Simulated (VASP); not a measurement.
# MgO (Cmcm) in VASP: a series of runs

The runs below take MgO through relaxation of cell and atoms, single point, with PBE.

Program: VASP 6.6.1. These are calculated values, not measurements. Logs are shortened: lines on timing, memory, paths and dates and some standing lists are left out, and cuts for length are marked.

## Step 1: The cell of the first run

It takes space group Cmcm (No. 63, orthorhombic). The conventional cell has a = 3.086 Å, b = 8.131 Å, c = 3.073 Å, α = 90.00°, β = 90.00°, γ = 90.00°. Within 3.1 Å of Mg (site symmetry m2m) lie 7 O at 2.25 to 2.38 Å and 10 Mg at 2.76 to 3.09 Å. O (site symmetry m2m) has 2 O at 1.99 Å and 7 Mg at 2.25 to 2.38 Å within 2.6 Å.

## Step 2: Relaxation of cell and atoms, PBE

INCAR reads:

```
SYSTEM = MgO
PREC = Accurate
ENCUT = 600
EDIFF = 1E-7
ISMEAR = 0
SIGMA = 0.1
LREAL = .FALSE.
LASPH = .TRUE.
NELM = 120
ALGO = Normal
ISIF = 3
LWAVE = .FALSE.
LCHARG = .FALSE.
GGA = PE
IBRION = 2
NSW = 90
EDIFFG = -0.04
GGA_COMPAT = .FALSE.
NELMIN = 4
```

KPOINTS reads:

```
regular mesh
0
G
  6 6 6
  0 0 0
```

POSCAR reads:

```
MgO
1.0
    1.5430066409     -4.0653551694      0.0000000000
    1.5430066409      4.0653551694      0.0000000000
    0.0000000000      0.0000000000      3.0728952657
Mg O
2 2
Direct
    0.3544000000      0.6456000000      0.7500000000
    0.6456000000      0.3544000000      0.2500000000
    0.0776000000      0.9224000000      0.7500000000
    0.9224000000      0.0776000000      0.2500000000
```

Potentials or basis: VASP PAW PBE potentials, release 64 (Mg_sv, O).

The run is started by

```
$ cat potpaw_PBE.64/Mg_sv/POTCAR potpaw_PBE.64/O/POTCAR > POTCAR
$ mpirun -np 1 vasp_std > vasp.out
```

OUTCAR:

```text
SYSTEM = MgO
   PREC = Accurate
   ENCUT = 600
   EDIFF = 1E-7
   ISMEAR = 0
   LREAL = .FALSE.
   LASPH = .TRUE.
   NELM = 120
   ISIF = 3
   GGA = PE
   IBRION = 2
   NSW = 90
   EDIFFG = -0.04
   NELMIN = 4

 ion  position               nearest neighbor table
   1  0.354  0.646  0.750-
   2  0.646  0.354  0.250-
   3  0.078  0.922  0.750-
   4  0.922  0.078  0.250-

  LATTYP: Found a base centered orthorhombic cell.
 ALAT       =     3.0860132818
 B/A-ratio  =     2.6346971307
 C/A-ratio  =     0.9957492030

  Lattice vectors:

 A1 = (   1.5430066409,  -4.0653551694,   0.0000000000)
 A2 = (   1.5430066409,   4.0653551694,   0.0000000000)
 A3 = (   0.0000000000,   0.0000000000,   3.0728952657)

Analysis of symmetry for initial positions (statically):
=====================================================================
 Subroutine PRICEL returns:
 Original cell was already a primitive cell.

 Routine SETGRP: Setting up the symmetry group for a
 base centered orthorhombic supercell.

 Subroutine GETGRP returns: Found  8 space group operations
 (whereof  4 operations were pure point group operations)
 out of a pool of  8 trial point group operations.

The static configuration has the point symmetry C_2h.
 The point group associated with its full space group is D_2h.

Analysis of symmetry for dynamics (positions and initial velocities):
=====================================================================
 Subroutine PRICEL returns:
 Original cell was already a primitive cell.

 Routine SETGRP: Setting up the symmetry group for a
 base centered orthorhombic supercell.

 Subroutine GETGRP returns: Found  8 space group operations
 (whereof  4 operations were pure point group operations)
 out of a pool of  8 trial point group operations.

The dynamic configuration has the point symmetry C_2h.
 The point group associated with its full space group is D_2h.

 Subroutine INISYM returns: Found  8 space group operations
 (whereof  4 operations are pure point group operations),
 and found     1 'primitive' translations

----------------------------------------------------------------------------------------

                                     Primitive cell

  volume of cell :      38.5517

  direct lattice vectors                    reciprocal lattice vectors
     1.543006641 -4.065355169  0.000000000     0.324042675 -0.122990484  0.000000000
     1.543006641  4.065355169  0.000000000     0.324042675  0.122990484  0.000000000
     0.000000000  0.000000000  3.072895266     0.000000000  0.000000000  0.325425995

  length of vectors
     4.348330961  4.348330961  3.072895266     0.346598203  0.346598203  0.325425995

  position of ions in fractional coordinates (direct lattice)
     0.354400000  0.645600000  0.750000000
     0.645600000  0.354400000  0.250000000
     0.077600000  0.922400000  0.750000000
     0.922400000  0.077600000  0.250000000

  ion indices of the primitive-cell ions
   primitive index   ion index
                 1           1
                 2           2
                 3           3
                 4           4

----------------------------------------------------------------------------------------

 KPOINTS: regular mesh

Automatic generation of k-mesh.
 Grid dimensions read from file:
 generate k-points for:    6    6    6

 Generating k-lattice:

  Cartesian coordinates                     Fractional coordinates (reciprocal lattice)
     0.054007113 -0.020498414  0.000000000     0.166666667  0.000000000  0.000000000
     0.054007113  0.020498414  0.000000000     0.000000000  0.166666667  0.000000000
     0.000000000  0.000000000  0.054237666     0.000000000  0.000000000  0.166666667

  Length of vectors
     0.057766367  0.057766367  0.054237666

  Shift w.r.t. Gamma in fractional coordinates (k-lattice)
     0.000000000  0.000000000  0.000000000

 Subroutine IBZKPT returns following result:
 ===========================================

 Found     52 irreducible k-points:

 Following reciprocal coordinates:
            Coordinates               Weight
  0.000000  0.000000  0.000000      1.000000
  0.166667 -0.000000  0.000000      4.000000
  0.333333  0.000000  0.000000      4.000000
  0.500000  0.000000  0.000000      2.000000
  0.166667  0.166667  0.000000      2.000000
  0.333333  0.166667  0.000000      4.000000
[... 16 lines left out ...]
  0.333333  0.333333  0.166667      4.000000
  0.500000  0.333333  0.166667      8.000000
 [... further k-points ...]
   k-points           NKPTS =     52   k-points in BZ     NKDIM =     52   number of bands    NBANDS=     20
   number of dos      NEDOS =    301   number of ions     NIONS =      4
   total plane-waves  NPLWV =  36288
   dimension x,y,z NGX =    36 NGY =   36 NGZ =   28
   dimension x,y,z NGXF=    72 NGYF=   72 NGZF=   56
   ions per type =               2   2
   NGX,Y,Z   is equivalent  to a cutoff of  13.76, 13.76, 15.15 a.u.
   NGXF,Y,Z  is equivalent  to a cutoff of  27.53, 27.53, 30.30 a.u.
 SYSTEM =  MgO
   PREC   = accura    normal or accurate (medium, high low for compatibility)
   ISTART =      0    job   : 0-new  1-cont  2-samecut
   ICHARG =      2    charge: 1-file 2-atom 10-const
   ISPIN  =      1    spin polarized calculation?
   LNONCOLLINEAR =      F non collinear calculations
   LSORBIT =      F    spin-orbit coupling
   LASPH  =      T    aspherical Exc in radial PAW
   ENCUT  =  600.0 eV  44.10 Ry    6.64 a.u.   8.68  8.68  6.14*2*pi/ulx,y,z
   NELM   =    120;   NELMIN=  4; NELMDL= -5     # of ELM steps
   EDIFF  = 0.1E-06   stopping-criterion for ELM
   LREAL  =      F    real-space projection
   EDIFFG = -.4E-01   stopping-criterion for IOM
   NSW    =     90    number of steps for IOM
   IBRION =      2    ionic relax: 0-MD 1-quasi-New 2-CG
   NFREE  =      1    steps in history (QN), initial steepest desc. (CG)
   ISIF   =      3    stress and relaxation
   ISYM   =      2    0-nonsym 1-usesym 2-fastsym
   POTIM  = 0.5000    time-step for ionic-motion
   TEBEG  =    0.0;   TEEND  =   0.0 temperature during run
   PSTRESS=    0.0 pullay stress
   NELECT =      32.0000    total number of electrons
   NUPDOWN=      -1.0000    fix difference up-down
   EMIN   =  10.00;   EMAX   =-10.00  energy-range for DOS
   EFERMI =   0.00;   METHOD = LEGACY
   ISMEAR =     0;   SIGMA  =   0.10  broadening in eV -4-tet -1-fermi 0-gaus
   EFERMI_NEDOS =   21; number of points for ismear=-14 and -15
   IALGO  =     38    algorithm
   IMIX   =      4    mixing-type and parameters
     AMIX     =   0.40;   BMIX     =  1.00
     AMIX_MAG =   1.60;   BMIX_MAG =  1.00
  volume/ion in A,a.u.               =       9.64        65.04
  Fermi-wavevector in a.u.,A,eV,Ry     =   1.538545  2.907428 32.206624  2.367120
  Thomas-Fermi vector in A             =   2.644898
   LORBIT       =      0    0 simple, 1 ext, 2 COOP (PROOUT), +10 PAW based schemes
   GGA     = PE    functional components
   LHFCALC =     F    Hartree Fock is set to
   AEXX    =    0.0000 exact exchange contribution
   IVDW    =     0    specifies the selected vdW correction
   LEPSILON=     F    determine dielectric tensor
   LRPA    =     F    only Hartree local field effects (RPA)
 conjugate gradient relaxation of ions
 non-spin polarized calculation
 Gauss-broadening in eV      SIGMA  =   0.10
  energy-cutoff  :      600.00
  volume of cell :       38.55
 maximum number of plane-waves:      1319
   NGX = 17   NGY = 17   NGZ = 13

--------------------------------------- Ionic step        1  -------------------------------------------

 number of electron      32.0000001 magnetization

 Free energy of the ion-electron system (eV)
  ---------------------------------------------------
  ext. energy  EPLUGINS =         0.00000000
  ---------------------------------------------------
  free energy    TOTEN  =       -18.00041395 eV

  energy without entropy =      -18.00032635  energy(sigma->0) =      -18.00037015

------------------------ aborting loop because EDIFF is reached ----------------------------------------

  FORCE on cell =-STRESS in cart. coord.  units (eV):
  Direction    XX          YY          ZZ          XY          YZ          ZX
  --------------------------------------------------------------------------------------
  -------------------------------------------------------------------------------------
  Total       -6.5221893      7.0200869     12.3101743      0.0000000     -0.0000000      0.0000000
  in kB     -271.0565711    291.7487675    511.6002435      0.0000000     -0.0000000      0.0000000
  external PRESSURE =     177.4308133 kB  Pullay stress =       0.0000000 kB
[... 95 lines left out ...]
  FREE ENERGIE OF THE ION-ELECTRON SYSTEM (eV)
  ---------------------------------------------------
  free  energy   TOTEN  =       -21.9110874322 eV

  energy  without entropy=      -21.9110874322  energy(sigma->0) =      -21.91108743

[... ionic steps 4 to 12 ...]

--------------------------------------- Ionic step       13  -------------------------------------------

 number of electron      31.9999989 magnetization

------------------------ aborting loop because EDIFF is reached ----------------------------------------

  FORCE on cell =-STRESS in cart. coord.  units (eV):
  Direction    XX          YY          ZZ          XY          YZ          ZX
  --------------------------------------------------------------------------------------
  -------------------------------------------------------------------------------------
  Total       -0.1358929      0.2481414     -0.0633855      0.0000000     -0.0000000      0.0000000
  in kB       -5.3512182      9.7713627     -2.4960077      0.0000000     -0.0000000      0.0000000
  external PRESSURE =       0.6413789 kB  Pullay stress =       0.0000000 kB
[... 61 lines left out ...]
  energy  without entropy=      -22.7451661368  energy(sigma->0) =      -22.74516614

--------------------------------------- Ionic step       15  -------------------------------------------

 number of electron      31.9999993 magnetization

 Free energy of the ion-electron system (eV)
  ---------------------------------------------------
  ext. energy  EPLUGINS =         0.00000000
  ---------------------------------------------------
  free energy    TOTEN  =       -22.74593949 eV

  energy without entropy =      -22.74593949  energy(sigma->0) =      -22.74593949

 E-fermi :   3.1285     XC(G=0): -10.8871

 val. band max:        2.5434726950   @ k =   0.1667  -0.0000   0.0000
 cond. band min:       5.7650373904   @ k =   0.0000   0.0000   0.0000
 fundamental gap:      3.2215646954
 Fermi energy:         3.1284882566

 k-point     1 :       0.0000    0.0000    0.0000
  band No.  band energies     occupation
      1     -70.2256      2.00000
      2     -70.2143      2.00000
      3     -37.0806      2.00000
      4     -37.0196      2.00000
      5     -36.9514      2.00000
      6     -36.9470      2.00000
[... 12 lines left out ...]
     19      12.7261      0.00000
[... 513 lines left out ...]
      4     -37.0368      2.00000
      5     -36.9618      2.00000
      6     -36.9522      2.00000
[... 12 lines left out ...]
     19      13.6785      0.00000
     20      14.2622      0.00000

 [... further k-points ...]

------------------------ aborting loop because EDIFF is reached ----------------------------------------

  FORCE on cell =-STRESS in cart. coord.  units (eV):
  Direction    XX          YY          ZZ          XY          YZ          ZX
  --------------------------------------------------------------------------------------
  -------------------------------------------------------------------------------------
  Total       -0.0193052     -0.0242771     -0.0805259      0.0000000      0.0000000      0.0000000
  in kB       -0.7587600     -0.9541732     -3.1649477      0.0000000      0.0000000      0.0000000
  external PRESSURE =      -1.6259603 kB  Pullay stress =       0.0000000 kB
[... 19 lines left out ...]
  FREE ENERGIE OF THE ION-ELECTRON SYSTEM (eV)
  ---------------------------------------------------
  free  energy   TOTEN  =       -22.7459394925 eV

  energy  without entropy=      -22.7459394925  energy(sigma->0) =      -22.74593949

 reached required accuracy - stopping structural energy minimisation
```

Wall time 8.9 min (1 thread of Intel Xeon Platinum 8488C (Sapphire Rapids), shared host); peak memory 0.2 GiB.

Results:

| Quantity | Value |
| --- | --- |
| Free energy | -22.7459 eV |
| Relaxed volume | 10.19 Å³/atom |
| Relaxed cell | a = 4.994 Å, b = 4.994 Å, c = 2.977 Å, α = 90.00°, β = 90.00°, γ = 146.69° |
| Space group after relaxing (to 0.1 Å) | Cmcm (No. 63) |
| Energy gained by relaxing | 1186.4 meV/atom |
| Ionic steps | 15 |
| Pressure after relaxing | -0.2 GPa |
| Largest force after relaxing | 0.013 eV/Å |
| Band gap on the k mesh | 3.22 eV (least direct gap 3.25 eV) |

Forces in eV/Å, atoms in the order of the input:
```
Mg   0.000  0.013  0.000
Mg   0.000 -0.013  0.000
O    0.000 -0.007  0.000
O    0.000  0.007  0.000
```

The path:
| step | energy change (eV) | largest force (eV/Å) | pressure (GPa) | volume (Å³) |
| --- | --- | --- | --- | --- |
| 1 | 0.0000 | 8.6496 | 17.74 | 38.55 |
| 2 | -3.8018 | 0.2644 | -15.41 | 44.25 |
| 3 | -3.9107 | 1.1467 | -13.23 | 43.30 |
| 4 | -4.4545 | 0.2193 | 2.77 | 38.65 |
| 5 | -4.4609 | 0.3800 | 4.81 | 38.22 |
| 6 | -4.6314 | 0.5496 | 3.59 | 38.77 |
| 7 | -4.6543 | 0.8151 | 3.54 | 39.09 |
| 8 | -4.6567 | 0.7702 | 3.51 | 39.04 |
| 9 | -4.7146 | 0.4025 | -1.41 | 40.53 |
| 10 | -4.7157 | 0.3569 | -2.09 | 40.74 |
| 11 | -4.7389 | 0.2101 | 0.65 | 40.33 |
| 12 | -4.7399 | 0.1810 | 1.36 | 40.23 |
| 13 | -4.7448 | 0.0423 | 0.06 | 40.69 |
| 14 | -4.7448 | 0.0421 | 0.08 | 40.68 |
| 15 | -4.7455 | 0.0125 | -0.16 | 40.76 |

Final structure:
```yaml
crystal:
  lattice:
    - [1.43118, -4.78439, 0.00000]
    - [1.43118, 4.78439, 0.00000]
    - [0.00000, 0.00000, 2.97666]
  atoms:
    - { symbol: Mg, position: [0.35872, 0.64128, 0.75000] }
    - { symbol: Mg, position: [0.64128, 0.35872, 0.25000] }
    - { symbol: O, position: [0.13721, 0.86279, 0.75000] }
    - { symbol: O, position: [0.86279, 0.13721, 0.25000] }
```

Caveat: the cutoff is under 1.25 times the usual one of these potentials, so pressure, stress and relaxed cells hold a basis-set (Pulay) error. A k mesh can miss the band edges.

(Continued in part 2 of 2.)

Refining the calculation:

A setting needs another look in one of the VASP runs behind these results (MgO, PBE, 6×6×6 mesh, Mg_sv). ENCUT = 600 eV leaves little margin over the default cutoff (ENMAX) of the Mg_sv potential. An incomplete basis shows most in the stress, where it acts as a false pressure (Pulay stress), and so also in a relaxed cell. The usual choice for stresses is about 1.3 times the largest ENMAX.

So the calculation was run again with this line in the INCAR, all else as before:

```
ENCUT = 650
```

|  | first run | second run |
| --- | --- | --- |
| relaxed volume per atom (Å³) | 10.19 | 10.41 |
| relaxed length of the first cell vector (Å) | 4.994 | 5.126 |
| relaxed length of the third cell vector (Å) | 2.977 | 2.954 |
| gap on the k mesh (eV) | 3.22 | 3.20 |

With the change the relaxed volume per atom grows by 0.22 Å³ (2.2 %). As far as this setting goes, the second run's values are the better ones. But the second run ends far from its input cell, whose plane waves it kept, so it should be relaxed again from there. The other settings and the input cell are as before, and weren't tested.

Both runs used VASP 6.6.1, the later one in a build with local bug fixes that don't change this comparison. The second took 298 s on one core of an Intel Xeon 6975P-C, on a shared host.
